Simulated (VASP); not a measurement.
# MgO (Immm) in VASP: further runs

MgO is run at these levels: LDA; tasks: single point.

All numbers are computed with VASP 6.6.1; they aren't measurements. Logs are shortened: lines on timing, memory, paths and dates and some standing lists are left out, and cuts for length are marked.

### Step 1. The cell of the first run

The structure is orthorhombic, space group Immm (No. 71). Conventional cell: a = 2.869 Å, b = 3.171 Å, c = 4.270 Å, α = 90.00°, β = 90.00°, γ = 90.00°. Within 2.8 Å of Mg (site symmetry mmm) lie 6 O at 2.14 Å. O (site symmetry mmm) has 6 Mg at 2.14 Å within 2.8 Å.

### Step 2. Single point, LDA (strain -0.1000 x Voigt [0, 0, 0, 0, 0, 1])

Contents of INCAR:

```
SYSTEM = MgO
ALGO = Normal
EDIFF = 1E-6
ENCUT = 600
GGA_COMPAT = .FALSE.
ISIF = 2
ISMEAR = 0
LASPH = .TRUE.
LCHARG = .FALSE.
LREAL = .FALSE.
LWAVE = .FALSE.
NBANDS = 15
NELM = 120
PREC = Accurate
SIGMA = 0.05
```

Contents of KPOINTS:

```
k-points
0
G
  10 10 10
  0 0 0
```

Contents of POSCAR:

```
MgO
1.0
   -0.1067575000      2.1351500000      2.1351500000
    2.1351500000     -0.1067575000      2.1351500000
    2.0283925000      2.0283925000      0.0000000000
Mg O
1 1
Direct
    0.0000000000      0.0000000000      0.0000000000
    0.5000000000      0.5000000000      0.5000000000
```

Potentials or basis: VASP PAW LDA potentials, release 64 (Mg_sv, O).

Run with:

```
> cat potpaw_LDA.64/Mg_sv/POTCAR potpaw_LDA.64/O/POTCAR > POTCAR
> mpirun -np 1 vasp_std > vasp.out
```

OUTCAR:

```text
SYSTEM = MgO
   EDIFF = 1E-6
   ENCUT = 600
   ISIF = 2
   ISMEAR = 0
   LASPH = .TRUE.
   LREAL = .FALSE.
   NELM = 120
   PREC = Accurate

 ion  position               nearest neighbor table
   1  0.000  0.000  0.000-
   2  0.500  0.500  0.500-

  LATTYP: Found a body centered orthorhombic cell.
 ALAT       =     2.8685801833
 B/A-ratio  =     1.1052631579
 C/A-ratio  =     1.4886458551

  Lattice vectors:

 A1 = (   0.1067575000,  -2.1351500000,  -2.1351500000)
 A2 = (  -0.1067575000,   2.1351500000,  -2.1351500000)
 A3 = (   2.1351500000,  -0.1067575000,   2.1351500000)

Analysis of symmetry for initial positions (statically):
=====================================================================
 Subroutine PRICEL returns:
 Original cell was already a primitive cell.

 Routine SETGRP: Setting up the symmetry group for a
 body centered orthorhombic supercell.

 Subroutine GETGRP returns: Found  8 space group operations
 (whereof  8 operations were pure point group operations)
 out of a pool of  8 trial point group operations.

The static configuration has the point symmetry D_2h.

Analysis of symmetry for dynamics (positions and initial velocities):
=====================================================================
 Subroutine PRICEL returns:
 Original cell was already a primitive cell.

 Routine SETGRP: Setting up the symmetry group for a
 body centered orthorhombic supercell.

 Subroutine GETGRP returns: Found  8 space group operations
 (whereof  8 operations were pure point group operations)
 out of a pool of  8 trial point group operations.

The dynamic configuration has the point symmetry D_2h.

 Subroutine INISYM returns: Found  8 space group operations
 (whereof  8 operations are pure point group operations),
 and found     1 'primitive' translations

----------------------------------------------------------------------------------------

                                     Primitive cell

  volume of cell :      19.4191

  direct lattice vectors                    reciprocal lattice vectors
    -0.106757500  2.135150000  2.135150000    -0.223024367  0.223024367  0.234175585
     2.135150000 -0.106757500  2.135150000     0.223024367 -0.223024367  0.234175585
     2.028392500  2.028392500  0.000000000     0.246500616  0.246500616 -0.234175585

  length of vectors
     3.021444722  3.021444722  2.868580183     0.392833222  0.392833222  0.419956321

  position of ions in fractional coordinates (direct lattice)
     0.000000000  0.000000000  0.000000000
     0.500000000  0.500000000  0.500000000

  ion indices of the primitive-cell ions
   primitive index   ion index
                 1           1
                 2           2

----------------------------------------------------------------------------------------

 KPOINTS: k-points

Automatic generation of k-mesh.
 Grid dimensions read from file:
 generate k-points for:   10   10   10

 Generating k-lattice:

  Cartesian coordinates                     Fractional coordinates (reciprocal lattice)
    -0.022302437  0.022302437  0.023417558     0.100000000 -0.000000000  0.000000000
     0.022302437 -0.022302437  0.023417558    -0.000000000  0.100000000  0.000000000
     0.024650062  0.024650062 -0.023417558     0.000000000  0.000000000  0.100000000

  Length of vectors
     0.039283322  0.039283322  0.041995632

  Shift w.r.t. Gamma in fractional coordinates (k-lattice)
     0.000000000  0.000000000  0.000000000

 Subroutine IBZKPT returns following result:
 ===========================================

 Found    171 irreducible k-points:

 Following reciprocal coordinates:
            Coordinates               Weight
  0.000000  0.000000  0.000000      1.000000
  0.100000 -0.000000  0.000000      4.000000
  0.200000 -0.000000  0.000000      4.000000
  0.300000 -0.000000  0.000000      4.000000
  0.400000  0.000000  0.000000      4.000000
  0.500000 -0.000000  0.000000      2.000000
[... 16 lines left out ...]
  0.300000  0.300000  0.000000      2.000000
  0.400000  0.300000  0.000000      4.000000
 [... further k-points ...]
   k-points           NKPTS =    171   k-points in BZ     NKDIM =    171   number of bands    NBANDS=     15
   number of dos      NEDOS =    301   number of ions     NIONS =      2
   total plane-waves  NPLWV =  13824
   dimension x,y,z NGX =    24 NGY =   24 NGZ =   24
   dimension x,y,z NGXF=    48 NGYF=   48 NGZF=   48
   ions per type =               1   1
   NGX,Y,Z   is equivalent  to a cutoff of  13.21, 13.21, 13.91 a.u.
   NGXF,Y,Z  is equivalent  to a cutoff of  26.41, 26.41, 27.82 a.u.
 SYSTEM =  MgO
   PREC   = accura    normal or accurate (medium, high low for compatibility)
   ISTART =      0    job   : 0-new  1-cont  2-samecut
   ICHARG =      2    charge: 1-file 2-atom 10-const
   ISPIN  =      1    spin polarized calculation?
   LNONCOLLINEAR =      F non collinear calculations
   LSORBIT =      F    spin-orbit coupling
   LASPH  =      T    aspherical Exc in radial PAW
   ENCUT  =  600.0 eV  44.10 Ry    6.64 a.u.   6.03  6.03  5.73*2*pi/ulx,y,z
   NELM   =    120;   NELMIN=  2; NELMDL= -5     # of ELM steps
   EDIFF  = 0.1E-05   stopping-criterion for ELM
   LREAL  =      F    real-space projection
   EDIFFG = 0.1E-04   stopping-criterion for IOM
   NSW    =      0    number of steps for IOM
   IBRION =     -1    ionic relax: 0-MD 1-quasi-New 2-CG
   NFREE  =      0    steps in history (QN), initial steepest desc. (CG)
   ISIF   =      2    stress and relaxation
   ISYM   =      2    0-nonsym 1-usesym 2-fastsym
   POTIM  = 0.5000    time-step for ionic-motion
   TEBEG  =    0.0;   TEEND  =   0.0 temperature during run
   PSTRESS=    0.0 pullay stress
   NELECT =      16.0000    total number of electrons
   NUPDOWN=      -1.0000    fix difference up-down
   EMIN   =  10.00;   EMAX   =-10.00  energy-range for DOS
   EFERMI =   0.00;   METHOD = LEGACY
   ISMEAR =     0;   SIGMA  =   0.05  broadening in eV -4-tet -1-fermi 0-gaus
   EFERMI_NEDOS =   21; number of points for ismear=-14 and -15
   IALGO  =     38    algorithm
   IMIX   =      4    mixing-type and parameters
     AMIX     =   0.40;   BMIX     =  1.00
     AMIX_MAG =   1.60;   BMIX_MAG =  1.00
  volume/ion in A,a.u.               =       9.71        65.52
  Fermi-wavevector in a.u.,A,eV,Ry     =   1.534754  2.900265 32.048117  2.355470
  Thomas-Fermi vector in A             =   2.641638
   LORBIT       =      0    0 simple, 1 ext, 2 COOP (PROOUT), +10 PAW based schemes
   GGA     = CA    functional components
   LHFCALC =     F    Hartree Fock is set to
   AEXX    =    0.0000 exact exchange contribution
   IVDW    =     0    specifies the selected vdW correction
   LEPSILON=     F    determine dielectric tensor
   LRPA    =     F    only Hartree local field effects (RPA)
 non-spin polarized calculation
 Gauss-broadening in eV      SIGMA  =   0.05
  energy-cutoff  :      600.00
  volume of cell :       19.42
 maximum number of plane-waves:       667
   NGX = 13   NGY = 13   NGZ = 11

 number of electron      15.9999984 magnetization

 Free energy of the ion-electron system (eV)
  ---------------------------------------------------
  ext. energy  EPLUGINS =         0.00000000
  ---------------------------------------------------
  free energy    TOTEN  =       -13.11726181 eV

  energy without entropy =      -13.11726181  energy(sigma->0) =      -13.11726181

 E-fermi :   2.9946     XC(G=0): -11.7382

 val. band max:        2.7382681956   @ k =   0.0000   0.0000   0.0000
 cond. band min:       6.5353274628   @ k =   0.0000   0.0000   0.0000
 fundamental gap:      3.7970592672
 Fermi energy:         2.9946126879

 k-point     1 :       0.0000    0.0000    0.0000
  band No.  band energies     occupation
      1     -69.1938      2.00000
      2     -36.6819      2.00000
      3     -36.6623      2.00000
      4     -36.6465      2.00000
      5     -14.4522      2.00000
      6       1.9985      2.00000
      7       2.3077      2.00000
      8       2.7383      2.00000
      9       6.5353      0.00000
     10      16.2928      0.00000
     11      17.7717      0.00000
     12      19.1330      0.00000
     13      21.3319      0.00000
     14      23.1796      0.00000
     15      23.3478      0.00000

 k-point     2 :       0.1000   -0.0000    0.0000
  band No.  band energies     occupation
      1     -69.1932      2.00000
      2     -36.6827      2.00000
      3     -36.6662      2.00000
      4     -36.6499      2.00000
      5     -14.3554      2.00000
      6       1.4369      2.00000
      7       2.1726      2.00000
      8       2.6802      2.00000
      9       7.1594      0.00000
     10      15.6827      0.00000
     11      17.6676      0.00000
     12      19.3235      0.00000
     13      22.0851      0.00000
     14      22.8655      0.00000
     15      23.0939      0.00000

 k-point     3 :       0.2000   -0.0000    0.0000
  band No.  band energies     occupation
      1     -69.1915      2.00000
      2     -36.6847      2.00000
      3     -36.6806      2.00000
      4     -36.6540      2.00000
      5     -14.0898      2.00000
      6       0.1632      2.00000
      7       2.0286      2.00000
      8       2.5322      2.00000
      9       8.3644      0.00000
     10      14.5100      0.00000
     11      18.1296      0.00000
     12      19.6389      0.00000
     13      21.2667      0.00000
     14      22.4970      0.00000
     15      24.0186      0.00000
[... 343 lines left out ...]
 k-point    23 :       0.3000    0.3000    0.0000
  band No.  band energies     occupation
      1     -69.1871      2.00000
      2     -36.7067      2.00000
      3     -36.6962      2.00000
      4     -36.6661      2.00000
      5     -13.4859      2.00000
      6      -0.7699      2.00000
      7       0.9242      2.00000
      8       1.9859      2.00000
      9      10.3578      0.00000
     10      12.6697      0.00000
     11      16.2022      0.00000
     12      18.4895      0.00000
     13      20.6537      0.00000
     14      25.9159      0.00000
     15      28.4354      0.00000

 k-point    24 :       0.4000    0.3000    0.0000
  band No.  band energies     occupation
      1     -69.1857      2.00000
      2     -36.7158      2.00000
      3     -36.6986      2.00000
      4     -36.6708      2.00000
      5     -13.2578      2.00000
      6      -1.2182      2.00000
      7       0.6385      2.00000
      8       1.8612      2.00000
      9      10.9547      0.00000
     10      12.4400      0.00000
     11      15.4313      0.00000
     12      18.9546      0.00000
     13      20.8099      0.00000
     14      26.7402      0.00000
     15      28.0677      0.00000

 [... further k-points ...]
[... 5 lines left out ...]
  --------------------------------------------------------------------------------------
  -------------------------------------------------------------------------------------
  Total       -1.2558434     -1.2558434     -1.4957815      1.7112424      0.0000000      0.0000000
  in kB     -103.6138904   -103.6138904   -123.4100920    141.1867818      0.0000000      0.0000000
  external PRESSURE =    -110.2126243 kB  Pullay stress =       0.0000000 kB

 VOLUME and BASIS-vectors are now :
 -----------------------------------------------------------------------------
  energy-cutoff  :      600.00
  volume of cell :       19.42
      direct lattice vectors                 reciprocal lattice vectors
    -0.106757500  2.135150000  2.135150000    -0.223024367  0.223024367  0.234175585
     2.135150000 -0.106757500  2.135150000     0.223024367 -0.223024367  0.234175585
     2.028392500  2.028392500  0.000000000     0.246500616  0.246500616 -0.234175585

 POSITION                                       TOTAL-FORCE (eV/Angst)
 -----------------------------------------------------------------------------------
      0.00000      0.00000      0.00000         0.000000     -0.000000      0.000000
      2.02839      2.02839      2.13515        -0.000000      0.000000      0.000000
 -----------------------------------------------------------------------------------
    total drift:                                0.000000     -0.000000     -0.000000

  FREE ENERGIE OF THE ION-ELECTRON SYSTEM (eV)
  ---------------------------------------------------
  free  energy   TOTEN  =       -13.1172618054 eV

  energy  without entropy=      -13.1172618054  energy(sigma->0) =      -13.11726181
```

It took 15 s on 1 thread of Intel Xeon 6975P-C (Granite Rapids), shared host; peak memory 0.16 GiB.

What came out:

```
Free energy            : -13.1173 eV
Pressure               : -11.0 GPa
Band gap on the k mesh : 3.80 eV, direct
```

Caveat: the cell differs from its parent crystal (strain -0.1000 x Voigt [0, 0, 0, 0, 0, 1]); the cutoff is under 1.25 times the usual one of these potentials, so pressure, stress and relaxed cells hold a basis-set (Pulay) error.

### Step 3. Single point, LDA (strain +0.0875 x Voigt [0, 0, 0, 0, 0, 1])

Contents of INCAR:

```
SYSTEM = MgO
PREC = Accurate ; ENCUT = 600
EDIFF = 1E-6 ; ISMEAR = 0
SIGMA = 0.05 ; LREAL = .False.
LASPH = .True. ; NELM = 120
ALGO = Normal ; ISIF = 2
LWAVE = .False. ; LCHARG = .False.
NBANDS = 15 ; GGA_COMPAT = .False.
```

Contents of KPOINTS:

```
Automatic mesh
0
Gamma
  10 10 10
  0 0 0
```

Contents of POSCAR:

```
MgO
1.0
    0.0934128125      2.1351500000      2.1351500000
    2.1351500000      0.0934128125      2.1351500000
    2.2285628125      2.2285628125      0.0000000000
Mg O
1 1
Direct
    0.0000000000      0.0000000000      0.0000000000
    0.5000000000      0.5000000000      0.5000000000
```

Potentials or basis: VASP PAW LDA potentials, release 64 (Mg_sv, O).

Run with:

```
> cat potpaw_LDA.64/Mg_sv/POTCAR potpaw_LDA.64/O/POTCAR > POTCAR
> mpirun -np 1 vasp_std > vasp.out
```

It took 25 s on 1 thread of Intel Xeon Platinum 8559C (Emerald Rapids), shared host; peak memory 0.16 GiB.

The run converged. Its results:

* Free energy: -13.1367 eV
* Pressure: -11.1 GPa
* Band gap on the k mesh: 3.87 eV, direct

Stress tensor (GPa, compression positive):
```
-10.62 -12.32   0.00
-12.32 -10.62   0.00
  0.00   0.00 -12.13
```

Levels at points of the mesh, in eV from the valence-band top:
```tsv
k point	band 6	band 7	band 8	band 9	band 10	band 11
(0.00, 0.00, 0.00)	-0.65	-0.37	0.00	3.87	13.77	15.06
(0.50, 0.00, 0.00)	-4.70	-1.28	-0.99	6.83	12.04	14.31
(0.50, 0.50, 0.00)	-4.32	-2.15	-1.12	7.70	9.85	12.11
(0.00, 0.00, 0.50)	-5.03	-0.96	-0.58	7.38	11.11	15.52
(0.50, 0.00, 0.50)	-4.30	-1.66	-1.64	8.50	8.98	11.98
```

Caveat: the cell differs from its parent crystal (strain +0.0875 x Voigt [0, 0, 0, 0, 0, 1]); the cutoff is under 1.25 times the usual one of these potentials, so pressure, stress and relaxed cells hold a basis-set (Pulay) error.

Checking the settings:

A setting needs another look in the VASP runs behind these results. With these potentials the plane-wave cutoff is too low for an accurate stress. An incomplete basis shows most in the stress, where it acts as a false pressure (Pulay stress), and so also in a relaxed cell. The usual choice for stresses is about 1.3 times the largest ENMAX.

Each run in the table below was done again with the change shown and all else as before.

| run | change | quantity | first run | second run |
| --- | --- | --- | --- | --- |
| MgO, LDA, 10×10×10 mesh, Mg_sv, input cell of 9.72 Å³ per atom | ENCUT 600 → 650 | pressure (GPa) | -11.13 | -11.48 |
| MgO, LDA, 10×10×10 mesh, Mg_sv, input cell of 9.71 Å³ per atom | ENCUT 600 → 650 | pressure (GPa) | -11.02 | -11.37 |

As far as this setting goes, the second runs' values are the better ones. The other settings and the input cells are as before, and weren't tested. What the text above works out from the first values needs another look.

All runs used VASP 6.6.1, the later ones in a build with local bug fixes that don't change this comparison. The second runs took 30 s to 31 s each on one core of an Intel Xeon, on a shared host.
